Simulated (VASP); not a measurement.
# Quasiparticle energies of LiH in VASP, part 3 of 4

Wanted: how far GW moves the Kohn-Sham levels of LiH. The cell is of the rock-salt type, one of the forms listed for this formula. The start is a cell from a database of measured crystal structures.

VASP 6.6.1, plane waves and PAW; the level of theory is named at each step.

So far, quasiparticle gap on the mesh (eV): step 4 (evGW0) 5.38.

The database entry behind the starting cell differs from later determinations by our own check (the deuteride, about 0.2 % short), so it need not match the best structure at ambient conditions.

**5. QPGW0**

This step: QPGW0 on PBE; plane waves and PAW (Li_GW, H_GW) (VASP 6.6.1).

Here the orbitals are updated too, by diagonalising a Hermitian self-energy in the bands up to NBANDSGW.

Input file INCAR:

```
SYSTEM = LiH
PREC = Accurate
ENCUT = 320
ISMEAR = 0
SIGMA = 0.01
LREAL = .FALSE.
GGA = PE
NBANDS = 112
ALGO = QPGW0
NELMGW = 4
ENCUTGW = 200
NOMEGA = 48
PRECFOCK = Fast
NBANDSGW = 24
LWAVE = .FALSE.
LCHARG = .FALSE.
```

Input file POSCAR:

```
LiH
1.0
    0.0000000000      2.0367500000      2.0367500000
    2.0367500000      0.0000000000      2.0367500000
    2.0367500000      2.0367500000      0.0000000000
Li H
1 1
Direct
    0.0000000000      0.0000000000      0.0000000000
    0.5000000000      0.5000000000      0.5000000000
```

Input file KPOINTS:

```
Automatic mesh
0
Gamma
6 6 6
0 0 0
```

The projector-augmented-wave data sets are Li_GW and H_GW (PBE family, release 64).

Run with:

```
mpirun -np 8 vasp_std
```

What it wrote:

```text
[banner, memory and clock lines left out]
running    8 mpi-ranks, on    1 nodes
 distrk:  each k-point on    8 cores,    1 groups
 distr:  one band on    1 cores,    8 groups

 POSCAR found type information on POSCAR LiH
 POSCAR found :  2 types and       2 ions
 [... a notice as in an earlier step ...]

 [... a notice as in an earlier step ...]

 LDA part: xc-table for (Slater+PW92), standard interpolation
 found WAVECAR, reading the header
 POSCAR, INCAR and KPOINTS ok, starting setup
 FFT: planning ... GRIDC
 FFT: planning ... GRID_SOFT
 FFT: planning ... GRID
 reading WAVECAR
 the WAVECAR file was read successfully
 initial charge from wavefunction
 available memory per node:     92.03 GB, setting MAXMEM to     94234

 The Fermi energy was updated, please check that it is located mid-gap
 values below the HOMO (VB) or above the LUMO (CB) will cause erroneous energies
 E-fermi :  -1.2317

 calculate exact exchange contribution
 the WAVEDER file was read successfully
energies w=
    0.000    0.000    0.565    0.000    1.127    0.000    1.684    0.000
    2.235    0.000    2.779    0.000    3.313    0.000    3.837    0.000
    4.352    0.000    4.857    0.000    5.353    0.000    5.840    0.000
    6.321    0.000    6.797    0.000    7.268    0.000    7.737    0.000
    8.205    0.000    8.675    0.000    9.148    0.000    9.627    0.000
   10.114    0.000   10.612    0.000   11.124    0.000   11.654    0.000
   12.205    0.000   12.781    0.000   13.389    0.000   14.033    0.000
   14.721    0.000   15.462    0.000   16.267    0.000   17.147    0.000
   18.120    0.000   19.206    0.000   20.431    0.000   21.829    0.000
   23.447    0.000   25.347    0.000   27.616    0.000   30.380    0.000
   33.827    0.000   38.249    0.000   44.128    0.000   52.319    0.000
   64.500    0.000   84.462    0.000  122.996    0.000  227.881    0.000
 responsefunction array rank=     120
 LDA part: xc-table for (Slater+PW92), standard interpolation

 min. memory requirement per mpi rank    138.8 MB, per node   1110.6 MB

 allocating   6 responsefunctions rank=   120
 shmem allocating  48 responsefunctions rank=   120
 response function shared by NCSHMEM nodes    1
 Doing            6  frequencies on each core in blocks of           48
NQ=   1    0.0000    0.0000    0.0000,
|.........|.........|.........|.........|.........|.........|.........|.........
 performed        133000 updates of chi_q(r,r)
 total number of BLAS operations         13.69 Gflops
NQ=   2    0.1667    0.0000    0.0000,
|.........|.........|.........|.........|.........|.........|.........|.........
 performed        761000 updates of chi_q(r,r)
 total number of BLAS operations         74.53 Gflops
NQ=   3    0.3333    0.0000    0.0000,
|.........|.........|.........|.........|.........|.........|.........|.........
 performed       1389000 updates of chi_q(r,r)
 total number of BLAS operations        136.49 Gflops
NQ=   4    0.5000    0.0000    0.0000,
|.........|.........|.........|.........|.........|.........|.........|.........
 performed       1748000 updates of chi_q(r,r)
 total number of BLAS operations        170.06 Gflops
NQ=   5    0.1667    0.1667    0.0000,
|.........|.........|.........|.........|.........|.........|.........|.........
 performed       2252000 updates of chi_q(r,r)
 total number of BLAS operations        221.63 Gflops
NQ=   6    0.3333    0.1667    0.0000,
|.........|.........|.........|.........|.........|.........|.........|.........
 performed       3332000 updates of chi_q(r,r)
 total number of BLAS operations        324.30 Gflops
NQ=   7    0.5000    0.1667    0.0000,
|.........|.........|.........|.........|.........|.........|.........|.........
 performed       4412000 updates of chi_q(r,r)
 total number of BLAS operations        426.96 Gflops
NQ=   8   -0.3333    0.1667    0.0000,
|.........|.........|.........|.........|.........|.........|.........|.........
 performed       5492000 updates of chi_q(r,r)
 total number of BLAS operations        527.75 Gflops
NQ=   9   -0.1667    0.1667    0.0000,
|.........|.........|.........|.........|.........|.........|.........|.........
 performed       6292000 updates of chi_q(r,r)
 total number of BLAS operations        606.67 Gflops
NQ=  10    0.3333    0.3333    0.0000,
|.........|.........|.........|.........|.........|.........|.........|.........
 performed       6796000 updates of chi_q(r,r)
 total number of BLAS operations        658.25 Gflops
NQ=  11    0.5000    0.3333    0.0000,
|.........|.........|.........|.........|.........|.........|.........|.........
 performed       7876000 updates of chi_q(r,r)
 total number of BLAS operations        755.34 Gflops
NQ=  12   -0.3333    0.3333    0.0000,
|.........|.........|.........|.........|.........|.........|.........|.........
 performed       8676000 updates of chi_q(r,r)
 total number of BLAS operations        820.67 Gflops
NQ=  13    0.5000    0.5000    0.0000,
|.........|.........|.........|.........|.........|.........|.........|.........
 performed       8971000 updates of chi_q(r,r)
 total number of BLAS operations        852.45 Gflops
NQ=  14    0.5000    0.3333    0.1667,
|.........|.........|.........|.........|.........|.........|.........|.........
 performed      10061000 updates of chi_q(r,r)
 total number of BLAS operations        958.05 Gflops
NQ=  15   -0.3333    0.3333    0.1667,
|.........|.........|.........|.........|.........|.........|.........|.........
 performed      11012000 updates of chi_q(r,r)
 total number of BLAS operations       1046.80 Gflops
NQ=  16   -0.3333    0.5000    0.1667,
|.........|.........|.........|.........|.........|.........|.........|.........
 performed      11812000 updates of chi_q(r,r)
 total number of BLAS operations       1116.08 Gflops
 resolving degeneracies of screened two electron integrals

 calculate QP shifts <psi_nk| G(iteration)W_0 |psi_nk>: iteration 1

 QP shifts <psi_nk| G(iteration)W_0 |psi_nk>: iteration 1
 NQ=           1  operations          48
 NQ=           2  operations           6
 NQ=           3  operations           6
 NQ=           4  operations          12
 NQ=           5  operations           8
 NQ=           6  operations           2
 NQ=           7  operations           2
 NQ=           8  operations           2
 NQ=           9  operations           4
 NQ=          10  operations           8
 NQ=          11  operations           2
 NQ=          12  operations           4
 NQ=          13  operations          16
 NQ=          14  operations           2
 NQ=          15  operations           2
 NQ=          16  operations           4
 allocating   6 responsefunctions rank=   120
[...]
NQ=   4    0.5000    0.0000    0.0000,
|.........|.........|.........|.........|.........|.........|.........|.........
 performed       1748000 updates of chi_q(r,r)
 total number of BLAS operations        170.06 Gflops
NQ=   5    0.1667    0.1667    0.0000,
|.........|.........|.........|.........|.........|.........|.........|.........
 performed       2252000 updates of chi_q(r,r)
 total number of BLAS operations        221.63 Gflops
NQ=   6    0.3333    0.1667    0.0000,
|.........|.........|.........|.........|.........|.........|.........|.........
 performed       3332000 updates of chi_q(r,r)
 total number of BLAS operations        324.30 Gflops
NQ=   7    0.5000    0.1667    0.0000,
|.........|.........|.........|.........|.........|.........|.........|.........
 performed       4412000 updates of chi_q(r,r)
 total number of BLAS operations        426.96 Gflops
NQ=   8   -0.3333    0.1667    0.0000,
|.........|.........|.........|.........|.........|.........|.........|.........
 performed       5492000 updates of chi_q(r,r)
 total number of BLAS operations        527.75 Gflops
NQ=   9   -0.1667    0.1667    0.0000,
|.........|.........|.........|.........|.........|.........|.........|.........
 performed       6292000 updates of chi_q(r,r)
 total number of BLAS operations        606.67 Gflops
NQ=  10    0.3333    0.3333    0.0000,
|.........|.........|.........|.........|.........|.........|.........|.........
 performed       6796000 updates of chi_q(r,r)
 total number of BLAS operations        658.25 Gflops
NQ=  11    0.5000    0.3333    0.0000,
|.........|.........|.........|.........|.........|.........|.........|.........
 performed       7876000 updates of chi_q(r,r)
 total number of BLAS operations        755.34 Gflops
NQ=  12   -0.3333    0.3333    0.0000,
|.........|.........|.........|.........|.........|.........|.........|.........
 performed       8676000 updates of chi_q(r,r)
 total number of BLAS operations        820.67 Gflops
NQ=  13    0.5000    0.5000    0.0000,
|.........|.........|.........|.........|.........|.........|.........|.........
 performed       8971000 updates of chi_q(r,r)
 total number of BLAS operations        852.45 Gflops
NQ=  14    0.5000    0.3333    0.1667,
|.........|.........|.........|.........|.........|.........|.........|.........
 performed      10061000 updates of chi_q(r,r)
 total number of BLAS operations        958.05 Gflops
NQ=  15   -0.3333    0.3333    0.1667,
|.........|.........|.........|.........|.........|.........|.........|.........
 performed      11012000 updates of chi_q(r,r)
 total number of BLAS operations       1046.80 Gflops
NQ=  16   -0.3333    0.5000    0.1667,
|.........|.........|.........|.........|.........|.........|.........|.........
 performed      11812000 updates of chi_q(r,r)
 total number of BLAS operations       1116.08 Gflops
 resolving degeneracies of screened two electron integrals

 QP shifts <psi_nk| G(iteration)W_0 |psi_nk>: iteration 3
 NQ=           1  operations          48
 NQ=           2  operations           6
 NQ=           3  operations           6
 NQ=           4  operations          12
 NQ=           5  operations           8
 NQ=           6  operations           2
 NQ=           7  operations           2
 NQ=           8  operations           2
 NQ=           9  operations           4
 NQ=          10  operations           8
 NQ=          11  operations           2
 NQ=          12  operations           4
 NQ=          13  operations          16
 NQ=          14  operations           2
 NQ=          15  operations           2
 NQ=          16  operations           4
 allocating   6 responsefunctions rank=   120
 shmem allocating  48 responsefunctions rank=   120
 response function shared by NCSHMEM nodes    1
 Doing            6  frequencies on each core in blocks of           48
NQ=   1    0.0000    0.0000    0.0000,
|.........|.........|.........|.........|.........|.........|.........|.........
 performed        133000 updates of chi_q(r,r)
 total number of BLAS operations         13.69 Gflops
NQ=   2    0.1667    0.0000    0.0000,
|.........|.........|.........|.........|.........|.........|.........|.........
 performed        761000 updates of chi_q(r,r)
 total number of BLAS operations         74.53 Gflops
NQ=   3    0.3333    0.0000    0.0000,
|.........|.........|.........|.........|.........|.........|.........|.........
 performed       1389000 updates of chi_q(r,r)
 total number of BLAS operations        136.49 Gflops
NQ=   4    0.5000    0.0000    0.0000,
|.........|.........|.........|.........|.........|.........|.........|.........
 performed       1748000 updates of chi_q(r,r)
 total number of BLAS operations        170.06 Gflops
NQ=   5    0.1667    0.1667    0.0000,
|.........|.........|.........|.........|.........|.........|.........|.........
 performed       2252000 updates of chi_q(r,r)
 total number of BLAS operations        221.63 Gflops
NQ=   6    0.3333    0.1667    0.0000,
|.........|.........|.........|.........|.........|.........|.........|.........
 performed       3332000 updates of chi_q(r,r)
 total number of BLAS operations        324.30 Gflops
NQ=   7    0.5000    0.1667    0.0000,
|.........|.........|.........|.........|.........|.........|.........|.........
 performed       4412000 updates of chi_q(r,r)
 total number of BLAS operations        426.96 Gflops
NQ=   8   -0.3333    0.1667    0.0000,
|.........|.........|.........|.........|.........|.........|.........|.........
 performed       5492000 updates of chi_q(r,r)
 total number of BLAS operations        527.75 Gflops
NQ=   9   -0.1667    0.1667    0.0000,
|.........|.........|.........|.........|.........|.........|.........|.........
 performed       6292000 updates of chi_q(r,r)
 total number of BLAS operations        606.67 Gflops
NQ=  10    0.3333    0.3333    0.0000,
|.........|.........|.........|.........|.........|.........|.........|.........
 performed       6796000 updates of chi_q(r,r)
 total number of BLAS operations        658.25 Gflops
NQ=  11    0.5000    0.3333    0.0000,
|.........|.........|.........|.........|.........|.........|.........|.........
 performed       7876000 updates of chi_q(r,r)
 total number of BLAS operations        755.34 Gflops
NQ=  12   -0.3333    0.3333    0.0000,
|.........|.........|.........|.........|.........|.........|.........|.........
 performed       8676000 updates of chi_q(r,r)
 total number of BLAS operations        820.67 Gflops
NQ=  13    0.5000    0.5000    0.0000,
|.........|.........|.........|.........|.........|.........|.........|.........
 performed       8971000 updates of chi_q(r,r)
 total number of BLAS operations        852.45 Gflops
NQ=  14    0.5000    0.3333    0.1667,
|.........|.........|.........|.........|.........|.........|.........|.........
 performed      10061000 updates of chi_q(r,r)
 total number of BLAS operations        958.05 Gflops
NQ=  15   -0.3333    0.3333    0.1667,
|.........|.........|.........|.........|.........|.........|.........|.........
 performed      11012000 updates of chi_q(r,r)
 total number of BLAS operations       1046.80 Gflops
NQ=  16   -0.3333    0.5000    0.1667,
|.........|.........|.........|.........|.........|.........|.........|.........
 performed      11812000 updates of chi_q(r,r)
 total number of BLAS operations       1116.08 Gflops
 resolving degeneracies of screened two electron integrals

 QP shifts <psi_nk| G(iteration)W_0 |psi_nk>: iteration 4
 NQ=           1  operations          48
 NQ=           2  operations           6
 NQ=           3  operations           6
 NQ=           4  operations          12
 NQ=           5  operations           8
 NQ=           6  operations           2
 NQ=           7  operations           2
 NQ=           8  operations           2
 NQ=           9  operations           4
 NQ=          10  operations           8
 NQ=          11  operations           2
 NQ=          12  operations           4
 NQ=          13  operations          16
 NQ=          14  operations           2
 NQ=          15  operations           2
 NQ=          16  operations           4
 entering main loop
```

It took 18 min on 8 MPI ranks of AMD EPYC 7R43, shared host; peak memory 1.5 GiB.

Parts of OUTCAR (step 5):

```text
   NELECT =       2.0000    total number of electrons

 E-fermi :  -1.2317

 k-point   7 :       0.5000    0.1667    0.0000
  band No.  KS-energies  QP-energies   sigma(KS)   V_xc(KS)     V^pw_x(r,r')   Z            occupation Imag(sigma)
      1      -4.8333      -6.2530     -11.9097      -9.9560     -14.0091       0.7266       2.0000       0.0602
      2       2.4306       2.9768      -6.7771      -7.4840      -3.0732       0.7726       0.0000      -0.1139
      3       7.5472       8.1064      -7.8720      -8.6425      -3.0870       0.7258       0.0000      -0.2639
      4      10.7117      11.4347      -6.5934      -7.5726      -1.6217       0.7384       0.0000      -0.4329
      5      12.8599      13.4812      -6.9303      -7.7745      -1.4962       0.7361       0.0000      -0.6980
    ...

 QP shifts <psi_nk| G(iteration)W_0 |psi_nk>: iteration 1
 k-point   1 :       0.0000    0.0000    0.0000
  band No. DFT-energies  QP-energies  QP-e(diag)   sigma(DFT)    Z            occupation
      1      -8.0195      -9.5636      -9.5112     -10.2670       0.6637       2.0000
      2      12.8017      13.2879      13.2707      13.4906       0.6809       0.0000
      3      14.6588      15.6292      15.6449      15.9902       0.7407       0.0000
      4      14.6588      15.6292      15.6449      15.9902       0.7407       0.0000
      5      14.6588      15.6292      15.6449      15.9902       0.7407       0.0000
    ...

 QP shifts <psi_nk| G(iteration)W_0 |psi_nk>: iteration 2
 k-point   1 :       0.0000    0.0000    0.0000
  band No. DFT-energies  QP-energies  QP-e(diag)   sigma(DFT)    Z            occupation
      1      -9.5636     -10.0165      -9.9876     -10.1926       0.6741       2.0000
      2      13.2879      13.5040      13.4809      13.5690       0.6864       0.0000
      3      15.6292      15.8493      15.8841      15.9690       0.7503       0.0000
      4      15.6292      15.8493      15.8841      15.9690       0.7503       0.0000
      5      15.6292      15.8493      15.8841      15.9690       0.7503       0.0000
    ...

 QP shifts <psi_nk| G(iteration)W_0 |psi_nk>: iteration 3
 k-point   1 :       0.0000    0.0000    0.0000
  band No. DFT-energies  QP-energies  QP-e(diag)   sigma(DFT)    Z            occupation
      1     -10.0165     -10.1299     -10.1000     -10.1407       0.6724       2.0000
      2      13.5040      13.5712      13.5501      13.5728       0.6700       0.0000
      3      15.8493      15.8989      15.9366      15.9656       0.7503       0.0000
      4      15.8493      15.8989      15.9366      15.9656       0.7503       0.0000
      5      15.8493      15.8989      15.9366      15.9656       0.7503       0.0000
    ...

 QP shifts <psi_nk| G(iteration)W_0 |psi_nk>: iteration 4
 k-point   1 :       0.0000    0.0000    0.0000
  band No. DFT-energies  QP-energies  QP-e(diag)   sigma(DFT)    Z            occupation
      1     -10.1299     -10.1580     -10.1265     -10.1249       0.6731       2.0000
      2      13.5712      13.5852      13.5642      13.5606       0.6683       0.0000
      3      15.8989      15.9085      15.9452      15.9606       0.7499       0.0000
      4      15.8989      15.9085      15.9452      15.9606       0.7499       0.0000
      5      15.8989      15.9085      15.9452      15.9606       0.7499       0.0000
    ...

[... 15 parts as in an earlier step ...]

[... 30 further parts left out ...]
```

This step gave:

```
quasiparticle gap on the mesh                 : 5.701 eV
smallest direct quasiparticle gap on the mesh : 5.701 eV
```

QP gap by iteration, by row:

```
iteration  gap (eV)  direct gap (eV)
        1     4.987            4.987
        2     5.601            5.601
        3     5.628            5.628
        4     5.701            5.701
```

GW takes the gap from 2.989 to 5.701 eV. That is +322 meV against evGW0 on PBE. The last pass still moved it by +73 meV. The value holds for 112 bands, ENCUTGW = 200 eV and this mesh, and isn't shown to be converged in them.

**Rerun on a finer frequency grid**

The main run discussed here is shown in an earlier part, not in this one.

The frequency grid of the run of evGW0 on PBE for LiH with 112 bands and a gap of 5.379 eV drew no warning, which doesn't mean that it is fine enough. NOMEGA = 48 has to cover frequencies up to 228 eV, and near 10 eV its points are 0.49 eV apart. A coarse grid also brings a wide broadening, because the default CSHIFT goes as OMEGAMAX/NOMEGA, and that shifts the quasiparticle levels.

The cure is more frequencies, with the end of the grid's dense part (OMEGAMAX) set by hand. CSHIFT is fixed as well, or the broadening would change with every grid. After a fresh ground state and empty bands, the GW step runs with these changes:

```diff
-NOMEGA = 48
+NOMEGA = 384
+MAXMEM = 1400
+OMEGAMAX = 30
+CSHIFT = 0.2
```

MAXMEM only caps each rank's memory. The series that tests it:

| run | NOMEGA | OMEGAMAX (eV) | CSHIFT (eV) | spacing near 10 eV (eV) | gap (eV) | wall time |
| --- | --- | --- | --- | --- | --- | --- |
| first run | 48 | default | default | 0.49 | 5.379 | 4.2 min |
| the same again | 48 | default | default | 0.49 | 5.379 | 3.8 min |
| test | 192 | 30 | 0.4 | 0.30 | 5.393 | 3.1 min |
| test | 192 | 30 | 0.2 | 0.30 | 5.370 | 3.2 min |
| rerun | 384 | 30 | 0.2 | 0.15 | 5.372 | 3.8 min |

Doubling the grid from 192 to 384 points moves the gap by 2 meV. Halving the broadening from 0.4 to 0.2 eV moves it by 24 meV. The rerun is thus converged in the frequency integration to about 0.02 eV. Differences are taken before rounding. The first run was on 8 MPI ranks of AMD EPYC 7R43 (Zen 3), shared host. The new runs used another build of VASP 6.6.1, on 8 MPI ranks of AMD EPYC (Zen 3) in a virtual machine, shared host.

Each of these GW runs was repeated in this way:

| run | first gap (eV) | rerun (eV) | change (eV) | NOMEGA | last doubling (eV) | wall time, on various hosts |
| --- | --- | --- | --- | --- | --- | --- |
| evGW0 on PBE | 5.379 | 5.372 | -0.007 | 48 → 384 | +0.002 | 4.2 min (8 ranks) → 3.8 min (8 ranks) |
| QPGW0 on PBE (step 5) | 5.701 | 5.790 | +0.089 | 48 → 768 (with CSHIFT = 0.4) | +0.008 | 18 min (8 ranks) → 12 min (28 ranks) |

The gaps move by -0.007 to +0.089 eV. The reruns' values replace the first ones, but for the doubts below. Any other number above that rests on the quasiparticle levels is still that of the coarse grid. Convergence in the bands, the response cutoff and the k mesh is a separate matter, which this test doesn't settle.

- QPGW0 on PBE (step 5). Iterated levels are sensitive to grid and broadening: over the finer runs of its series the gap ranges from 5.71 to 6.02 eV and the direct gap from 5.71 to 6.13 eV, so the rerun's is at least that uncertain. The last of its 4 passes still moves the gap by 0.05 eV, so it hasn't reached self-consistency.

(Continued in part 4 of 4.)

[Lines on the potential files, build, host, timing and source positions are cut from VASP's logs without a mark.]

[Logs are printed without paths, hosts, clocks, repeated set-up lines and the standing remarks that a program may print on its own settings, such as how far it seeks lower states.]

[Hosts, paths, dates, database ids (printed as entryN), source tags and the programs' standing remarks are cut or masked in the printed files.]

[Pressures printed for these runs are not shown converged in the cutoff: they can be off by several GPa and have the wrong sign.]
